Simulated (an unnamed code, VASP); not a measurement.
# GeF2: VASP beside the unnamed code, part 2 of 3

Aim: how closely do two programs agree when they are given the same cell, functional and k mesh? The cell is taken from a series of runs on this material, whose earlier steps may have relaxed, scaled, displaced or heated it; both programs get it as it stands.

VASP 6.6.1 and the unnamed code.

So far: Set-up; VASP: zone-centre phonons, PBE, pair 1.

## Step 3: unnamed code: zone-centre phonons, PBE, pair 1

Level of this step: the unnamed code beside VASP: Kohn-Sham DFT, plane waves, PBE (unnamed code).

The unnamed code runs on its PAW soft_1 files.

The same cell, functional and mesh now go to the unnamed code, which takes its cutoff from its data sets.

File input.yaml:

```yaml
crystal:
  lattice:
    - [3.5931813012, 0.0, 0.0]
    - [-1.7965906506, 3.2051398759, 0.0]
    - [0.0, 0.0, 27.6]
  atoms:
    - { symbol: Ge, position: [0.0, 0.0, 0.3623188406] }
    - { symbol: F, position: [0.3333206411, 0.6666412822, 0.3963535544] }
    - { symbol: F, position: [0.6666793589, 0.3333587178, 0.3282841268] }
  periodic: [true, true, false]
kpoints:
  mp_grid: { grid: [9, 9, 1] }
hamiltonian:
  xc: pbe
  pseudopotentials: { kind: paw, paw: { folder: soft_1 } }
scf:
  occupations: { method: fixed }
output:
  eigenvalues: true
phonons:
  method: dfpt
```

The run is started by

```console
dft run input.yaml --threads 4 --pin off --max-ram 16384MiB --backend cpu --events-out ev --progress --plain --runs-dir out
```

Numbers of over 12 decimals in the logs are rounded to 6 here.

What it wrote:

```text
Warning: crystal.symmetry: narrowed to the stabiliser of the run's FFT grids — unitary ops 4 → 2. A phonons.method: dfpt run fills in the rows of the dynamical matrix that it does not solve by its symmetry operations, which is exact only for operations that map its FFT grids onto themselves: filled in by any other, the frequencies could depend on the order in which like atoms are typed, or, by more than the grids' own error, on where the crystal sits among the grids' points. Excluded: 2 operations. The run can therefore solve more perturbations, solve them on more k-points, or both, and cost more. [rest of the remark cut]
Engine: dft, aarch64-unknown-linux-gnu
Pseudopotentials: kind: paw
Pseudopotential: Ge, paw, valence charge 14, recommended cutoff 420 eV (normal), soft_1/Ge.paw
Pseudopotential: F, paw, valence charge 7, recommended cutoff 420 eV (normal), soft_1/F.paw
Functional definition: PBE
  parameter kappa = 0.804
  parameter beta = 0.066725
  exchange = pbe_x(kappa = kappa, mu = beta*pi^2/3)
  correlation = pbe_c(beta = beta)
Crystal: 3 atoms, lattice volume = 317.860 Å³
Basis set: ecut = 420 eV, 6149 PW (Γ), exchange–correlation on 50×50×384 points (8 copies of the dense FFT grid, shifted against one another)
Bands: 18, of which v1, the nominal top of the filled ones, is band 14 counted from 1 (13 counted from 0)
Symmetry: 4 space group operations
k-points: 25 of 81 (irreducible under 2 space group operations, time reversal used)
Non-local potential: Ge, projectors of the file, l = 0: 2, l = 1: 2, l = 2: 3, l = 3: 1
Non-local potential: F, projectors of the file, l = 0: 2, l = 1: 2, l = 2: 1
PAW form: soft (Blöchl's): semilocal exchange-correlation on the pseudo side does not see the compensation charge
PAW one-centre angular grid: Ge, 590 points (default); XC on 64 Gauss nodes
PAW one-centre angular grid: F, 110 points (default); XC on 64 Gauss nodes
Initial density: superposition of atomic densities (neutral atoms: chi_scale 0, normalization atom)
Initial wavefunctions: pseudopotential atomic-orbital guess
Functional: x = pbe(κ = 0.804, μ = 0.219515), c = pbe(β = 0.066725)
SCF iter   1: F=—  HF=-5913.540373 eV  |F-HF|=—  |Δ(HF+E_count)|=         —  Δρ=4.37e-2  dr2=6.14e0  ethr=3.10e-3  ⟨swp⟩=4.8  Hψ=1915  notcnv=0  defer=48
preconditioner: auto → none  [insulator: Δε(μ)=3.909 eV  Ē_g=20.052 eV  n_scr=14 (ndim 8)  ℏωp=11.0 eV  f_vac=0.819  ε∞_Penn≈1.3]
SCF iter   2: F=—  HF=-5912.343313 eV  |F-HF|=—  |Δ(HF+E_count)|=    1.20e0  Δρ=3.85e-2  dr2=2.46e0  ethr=3.10e-3  ⟨swp⟩=4.0  Hψ=1229  notcnv=0  defer=48
SCF iter   3: F=—  HF=-5911.737547 eV  |F-HF|=—  |Δ(HF+E_count)|=   6.06e-1  Δρ=5.70e-3  dr2=1.06e-1  ethr=3.10e-3  ⟨swp⟩=2.8  Hψ=989  notcnv=0  defer=43
SCF iter   4: F=—  HF=-5911.723087 eV  |F-HF|=—  |Δ(HF+E_count)|=   1.45e-2  Δρ=3.54e-3  dr2=3.33e-2  ethr=3.78e-4  ⟨swp⟩=4.3  Hψ=1120  notcnv=0  defer=49
SCF iter   5: F=—  HF=-5911.714852 eV  |F-HF|=—  |Δ(HF+E_count)|=   8.23e-3  Δρ=1.09e-3  dr2=3.05e-3  ethr=1.19e-4  ⟨swp⟩=2.7  Hψ=677  notcnv=0  defer=49
SCF iter   6: F=—  HF=-5911.714088 eV  |F-HF|=—  |Δ(HF+E_count)|=   7.65e-4  Δρ=2.65e-4  dr2=2.13e-4  ethr=1.09e-5  ⟨swp⟩=3.2  Hψ=830  notcnv=0  defer=50
SCF iter   7: F=—  HF=-5911.714039 eV  |F-HF|=—  |Δ(HF+E_count)|=   4.90e-5  Δρ=5.43e-5  dr2=9.48e-6  ethr=7.61e-7  ⟨swp⟩=2.6  Hψ=660  notcnv=0  defer=48
SCF iter   8: F=—  HF=-5911.714035 eV  |F-HF|=—  |Δ(HF+E_count)|=   3.40e-6  Δρ=4.09e-6  dr2=5.04e-8  ethr=3.39e-8  ⟨swp⟩=2.2  Hψ=681  notcnv=0  defer=44
SCF iter   9: F=—  HF=-5911.714091 eV  |F-HF|=—  |Δ(HF+E_count)|=   5.57e-5  Δρ=2.28e-6  dr2=1.27e-8  ethr=1.80e-10  ⟨swp⟩=3.2  Hψ=906  notcnv=0  defer=42
SCF iter  10: F=-5911.714091 eV  HF=-5911.714091 eV  |F-HF|=5.64e-10  |Δ(HF+E_count)|=  4.00e-10  Δρ=1.27e-7  dr2=5.60e-11  ethr=1.00e-12  ⟨swp⟩=14.9  Hψ=4320  notcnv=0
SCF 1 converged in 10 iterations: F = -5911.714091 eV  dr2 = 5.60e-11
  greatest PAW one-centre occupation: 0.999 electrons in one spin orbital (limit 2), on the Ge atom at site 0 (counted from 0), in its partial waves of l = 2
DFPT response loops at Γ: preconditioner auto → none (the input reference at scf.mixing.eps_inf says where Resta's filter doesn't serve); β = 0.50; Broyden in place of MSR1
SCF converged after 10 iterations
Free energy (F): -5911.714091 eV
Harris-Foulkes:  -5911.714091 eV  (|F-HF|=5.64e-10)
Internal energy: -5911.714091 eV  (E = F + TS)
E sigma→0 (E₀):  -5911.714091 eV
Fermi energy:    -6.871129 eV
--- Per-component energies (eV) ---
  E_band       = -564.708714
  E_kinetic    = 482.231925
  E_local      = -40195.621270  (includes V_loc(G=0)·N_el)
  E_nonlocal   = 382.734145
  E_hartree    = 19721.681305
  E_xc         = -225.492277
  E_vxc        = -261.565800  (∫ρ·V_xc dr)
  E_paw        = -2411.041504  (= ΣΔE_a)
  E_vpaw       = -415.851571  (= ΣTr[D̂ρ^β])
  E_aug_tail   = 0.001404  (compensation charges beyond the density's cutoff)
  E_ewald      = 16333.792182
  E_smearing   = -0.000000  (= −TS)
  E_closure    = 0.000000  (closes the sum)
  Σ components = -5911.714091   (vs F -5911.714091, Δ=0.00e0)
--- Band table (eV; the first three rows and the last of 25) ---
  k-point 0: bands = [... 10 lower, -10.0789, -10.0687, -9.4424, -8.8092, -4.1326, -0.6538, -0.4067, -0.3959]
  k-point 1: bands = [... 10 lower, -9.9834, -9.9156, -9.3784, -8.5414, -3.9356, -1.0640 (-1.0640°), -0.3079, -0.1125]
  k-point 2: bands = [... 10 lower, -9.9281, -9.7897, -9.3173, -7.9818, -3.4576, -1.5951, -0.0639, 0.4140]
  k-point 24: bands = [... 10 lower, -10.0906, -9.5676, -9.3374, -7.2349, -2.5950, -1.7749, -0.1103, 1.8075]
  ° read free of the cell's end (the report's vacuum.weakly_bound_levels)
--- Phonons (Γ-DFPT): 9 representative perturbations + reference, on 25 of 81 k-points (Σ response iterations 40) ---
  ASR residual: 6.509e-5 → 0.000e0 eV/Å²; symmetrization residual: 3.485e-6 eV/Å²
  The last average, over the group as it would stand without the narrowing to the FFT grids, took up to 5.667e-6 eV/Å² of the zone centre's force constants
  ASR residual per site (eV/Å²): 5.62e-5 5.20e-5 6.51e-5
  Γ frequencies (cm⁻¹): -176.33 -175.19 0.00 0.00 0.00 207.48 219.11 248.04 270.05
  non-analytic LO–TO correction: not included (Born effective charges unavailable; polar crystals: no LO–TO splitting at Γ)
```

Run time: 43 s. Hardware: 4 threads of Arm Neoverse V1, shared host; peak memory 0.94 GiB.

In the SCF lines HF is the Harris–Foulkes energy and dr2 the Hartree energy of the density residual, in eV; the loop may stop once dr2 is under the threshold and the program's other checks hold. Hψ counts applications of the Hamiltonian.

## Step 4: Comparison

Known differences besides the potentials themselves: fixed occupations in the unnamed code, narrow Gaussian smearing in VASP; the unnamed code cuts the interaction across the vacuum, VASP repeats the sheet with a dipole correction (LDIPOL); the cutoff is 420 eV in the unnamed code and 600 eV in VASP. Total energies have different zeros and are not compared.

Both answers:

```tsv
quantity	unnamed code	VASP	difference
frequency 3 of the sorted lists (cm⁻¹)	0.0	-130.4	+130.4
```

That frequency is where the two lists differ most. Here are all the zone-centre modes by rising frequency (cm⁻¹; imaginary ones negative). Three are rigid translations and should lie at zero:

```tsv
program	modes
unnamed code	-176.3, -175.2, 0.0, 0.0, 0.0, 207.5, 219.1, 248.0, 270.1
VASP	-171.1, -170.2, -130.4, 0.1, 0.6, 210.8, 219.4, 251.2, 346.7
```

Not compared: the zone-centre modes one by one (VASP has an acoustic mode far from zero). Where the cell holds vacuum, a pressure given here is an average over it and none of the material.

## Step 5: unnamed code: zone-centre phonons, PBE, pair 2

Second derivatives magnify differences that forces hide, and they need a tight electronic threshold.

The cell is taken from a series of runs on this material, whose earlier steps may have relaxed, scaled, displaced or heated it; both programs get it as it stands.

input.yaml, the sections that differ from step 3:

```yaml
crystal:
  lattice:
    - [3.6650449272, 0.0, 0.0]
    - [-1.8325224636, 3.174022013, 0.0]
    - [0.0, 0.0, 27.6]
  atoms:
    - { symbol: Ge, position: [0.0, 0.0, 0.3623188406] }
    - { symbol: F, position: [0.3333333333, 0.6666666667, 0.3958831176] }
    - { symbol: F, position: [0.6666666667, 0.3333333333, 0.3287545636] }
  periodic: [true, true, false]
# kpoints, hamiltonian, scf, output, phonons: as in step 3
```

What it wrote:

```text
[...]
Crystal: 3 atoms, lattice volume = 321.069 Å³
Basis set: ecut = 420 eV, 6249 PW (Γ), exchange–correlation on 50×50×384 points (8 copies of the dense FFT grid, shifted against one another)
Bands: 18, of which v1, the nominal top of the filled ones, is band 14 counted from 1 (13 counted from 0)
Symmetry: 12 space group operations
[...]
k-point 24: bands = [... 10 lower, -10.0468, -9.5081, -9.2567, -7.2189, -2.5945, -1.7409, -0.1406, 1.7271]
  ° read free of the cell's end (the report's vacuum.weakly_bound_levels)
[...]
ASR residual: 2.011e-4 → 0.000e0 eV/Å²; symmetrization residual: 1.008e-5 eV/Å²
[...]
ASR residual per site (eV/Å²): 4.95e-5 2.01e-4 2.01e-4
  Γ frequencies (cm⁻¹): -179.57 -179.57 0.00 0.00 0.00 213.68 213.68 244.78 265.54
[...]
[key lines of the parts left out:]
SCF converged after 10 iterations
Free energy (F): -5911.711127 eV
Fermi energy:    -6.870824 eV
```

Run time: 29 s. Hardware: 4 threads of Arm Neoverse V1, shared host; peak memory 0.95 GiB.

## Step 6: VASP: zone-centre phonons, PBE, pair 2

The same cell, functional and mesh now go to VASP, with its own data sets.

File INCAR:

```
SYSTEM = GeF2
PREC = Accurate
ENCUT = 600
EDIFF = 1E-08
NELM = 120
ISMEAR = 0
SIGMA = 0.01
LREAL = .FALSE.
ALGO = Normal
GGA = PE
NBANDS = 20
LORBIT = 11
LWAVE = .FALSE.
LCHARG = .FALSE.
ISIF = 2
LDIPOL = .TRUE.
IDIPOL = 3
DIPOL = 0.5 0.5 0.362
LVHAR = .TRUE.
IBRION = 8
LASPH = .TRUE.
GGA_COMPAT = .FALSE.
EFERMI = MIDGAP
NELMDL = -8
KPAR = 2
```

File POSCAR:

```
GeF2
1.0
    3.6650449272      0.0000000000      0.0000000000
   -1.8325224636      3.1740220130      0.0000000000
    0.0000000000      0.0000000000     27.6000000000
Ge F
1 2
Direct
    0.0000000000      0.0000000000      0.3623188406
    0.3333333333      0.6666666667      0.3958831176
    0.6666666667      0.3333333333      0.3287545636
```

File KPOINTS:

```
Automatic mesh
0
Gamma
9 9 1
0 0 0
```

Potentials, in the order of the species: Ge_d and F (PBE family, release 64).

The run is started by

```console
mpirun -np 2 vasp_std
```

What it wrote:

```text
[... set-up lines as in an earlier step ...]
 entering main loop
       N       E                     dE             d eps       ncg     rms          rms(c)
DAV:   1     0.275945692192E+03    0.27595E+03   -0.12945E+04   524   0.141E+03
DAV:   2     0.309822060760E+02   -0.24496E+03   -0.23596E+03   684   0.306E+02
DAV:   3    -0.143098575679E+02   -0.45292E+02   -0.45139E+02   628   0.154E+02
DAV:   4    -0.155665492376E+02   -0.12567E+01   -0.12534E+01   648   0.331E+01
[...]
DAV:  25    -0.137158065645E+02   -0.89222E-07   -0.66997E-10   496   0.371E-04    0.101E-05
DAV:  26    -0.137158065768E+02   -0.12320E-07    0.89828E-11   444   0.114E-04    0.873E-06
DAV:  27    -0.137158065848E+02   -0.80381E-08    0.16198E-10   384   0.113E-04
   1 F= -.13715807E+02 E0= -.13715807E+02  d E =0.000000E+00
 Linear response reoptimize wavefunctions to high precision
DAV:   1    -0.137158065912E+02   -0.64156E-08    0.16954E-10   448   0.495E-05
DAV:   2    -0.137158065912E+02    0.00000E+00    0.17618E-10   380   0.216E-05
 Linear response DOF=           4
 Linear response progress:
[...]
RMM:  14    -0.532784442153E+00    0.10068E-07    0.14537E-08  2862   0.268E-05    0.112E-06
RMM:  15    -0.532784457858E+00   -0.15705E-07    0.12443E-08  2748   0.150E-05    0.385E-07
RMM:  16    -0.532784458268E+00   -0.40933E-09    0.15863E-08  2606   0.102E-05    0.299E-07
 first order change of Fermi-energy   0.23287E-04
 force on displaced ion       2 direction 1 :  -0.925   0.000   0.001
 Linear response progress:
  Degree of freedom:   4/  4
       N       E                     dE             d eps       ncg     rms          rms(c)
RMM:   1    -0.568191455574E+00   -0.56819E+00    0.47879E-01  1029   0.431E+00
RMM:   2    -0.550323451558E+00    0.17868E-01   -0.12976E-02   914   0.871E-01    0.130E-01
RMM:   3    -0.550863414317E+00   -0.53996E-03   -0.15673E-03   909   0.308E-01    0.657E-02
RMM:   4    -0.551186182858E+00   -0.32277E-03   -0.37624E-04   956   0.149E-01    0.283E-02
[...]
RMM:  17    -0.551946132521E+00    0.66047E-06   -0.52981E-08   969   0.120E-04    0.670E-06
RMM:  18    -0.551945917737E+00    0.21478E-06    0.56450E-08   998   0.781E-05    0.291E-06
RMM:  19    -0.551945914562E+00    0.31757E-08    0.27453E-08  1016   0.383E-05    0.201E-06
 first order change of Fermi-energy  -0.18551E+01
 force on displaced ion       2 direction 3 :  -0.000  -0.000  -5.929
 Linear response finished
```

Hardware: 2 MPI ranks of Intel Xeon 6975P-C (Granite Rapids), shared host.

Parts of OUTCAR (step 6):

```text
  Total       -0.7598478     -0.7598478     -0.0928467     -0.0000000      0.0000000      0.0000000
  in kB       -3.7917426     -3.7917426     -0.4633177     -0.0000000      0.0000000      0.0000000
  external PRESSURE =      -2.6822677 kB  Pullay stress =       0.0000000 kB

 POSITION                                       TOTAL-FORCE (eV/Angst)
 -----------------------------------------------------------------------------------
      0.00000      0.00000     10.00000         0.000000      0.000000      0.000000
     -0.00000      2.11601     10.92637        -0.000000      0.000000      0.005714
      1.83252      1.05801      9.07363         0.000000     -0.000000     -0.005714
 -----------------------------------------------------------------------------------
    total drift:                                0.000000      0.000000      0.000029

[... 2 further parts left out ...]
```

## Step 7: Differences

The two programs side by side:

```tsv
quantity	unnamed code	VASP	difference
frequency 3 of the sorted lists (cm⁻¹)	0.0	-129.4	+129.4
```

That frequency is where the two lists differ most. Here are all the zone-centre modes by rising frequency (cm⁻¹; imaginary ones negative). Three are rigid translations and should lie at zero:

```tsv
program	modes
unnamed code	-179.6, -179.6, 0.0, 0.0, 0.0, 213.7, 213.7, 244.8, 265.5
VASP	-175.0, -175.0, -129.4, 1.0, 1.0, 215.4, 215.4, 248.5, 342.3
```

Not compared: the zone-centre modes one by one (VASP has an acoustic mode far from zero). Where the cell holds vacuum, a pressure given here is an average over it and none of the material.

## Going back: the dipole correction in a response run

The input of VASP's phonon run in step 6 combines linear response (IBRION = 8) with the dipole correction (LDIPOL). VASP doesn't warn of that, but in this version the combination can spoil the modes that move atoms along the normal. The modes show it: a free slab can be moved in any direction at no cost, so three of them must be zero, yet only two lie within 10 cm⁻¹ of zero.

The rerun leaves the dipole correction out. Changes to INCAR:

```diff
-LDIPOL = .TRUE.
-IDIPOL = 3
-DIPOL = 0.5 0.5 0.362
-LVHAR = .TRUE.
-KPAR = 2
+KPAR = 4
```

KPAR shares the k points among the ranks. The runs side by side:

| run | LDIPOL |
| --- | --- |
| first run | on |
| rerun | off |
| finite displacements | on |

The modes in cm⁻¹, with imaginary ones negative and each column sorted, so that a row need not be the same vibration throughout:

| no. | first run | rerun | finite displacements | unnamed code, unchanged |
| --- | --- | --- | --- | --- |
| 1 | -175.0 | -175.0 | -174.3 | -179.6 |
| 2 | -175.0 | -175.0 | -174.3 | -179.6 |
| 3 | -129.4 | -0.4 | -0.2 | 0.0 |
| 4 | 1.0 | 1.0 | 0.7 | 0.0 |
| 5 | 1.0 | 1.0 | 0.7 | 0.0 |
| 6 | 215.4 | 215.4 | 216.2 | 213.7 |
| 7 | 215.4 | 215.4 | 216.2 | 213.7 |
| 8 | 248.5 | 247.7 | 246.2 | 244.8 |
| 9 | 342.3 | 262.4 | 266.4 | 265.5 |

Finite displacements (IBRION = 6) are an independent check, and do work with the dipole correction. Row by row, the rerun and that check differ by at most 4.0 cm⁻¹. The first run was on 2 MPI ranks of Intel Xeon 6975P-C (Granite Rapids), shared host. The new runs used another build of VASP 6.6.1, on 4 MPI ranks of AMD EPYC (Zen 3) in a virtual machine, shared host.

Other runs of this study shared this setting, and were rerun too (modes are numbered from the lowest):

| run | quantity | first | rerun |
| --- | --- | --- | --- |
| PBE phonon run, first cell vector 3.593 Å | mode 3 (cm⁻¹) | -130.4 | -0.8 |
|  | mode 9 (cm⁻¹) | 346.7 | 266.5 |

Row by row, the first run and the rerun differ most at no. 3 (-129.4 against -0.4 cm⁻¹) and no. 9 (342.3 against 262.4 cm⁻¹). Row by row, the rerun and the unnamed code differ by at most 4.6 cm⁻¹. The new values replace the first ones. The other numbers above are still those of the first settings.

(Part 2 of 3 ends here.)

[Lines on the potential files, build, host, timing and source positions are cut from VASP's logs without a mark.]

[Logs are printed without paths, hosts, clocks, repeated set-up lines and the standing remarks that a program may print on its own settings, such as how far it seeks lower states.]

[Hosts, paths, dates, database ids (printed as entryN), source tags and the programs' standing remarks are cut or masked in the printed files.]

[VASP runs that did not converge can be left out without a line of their own.]
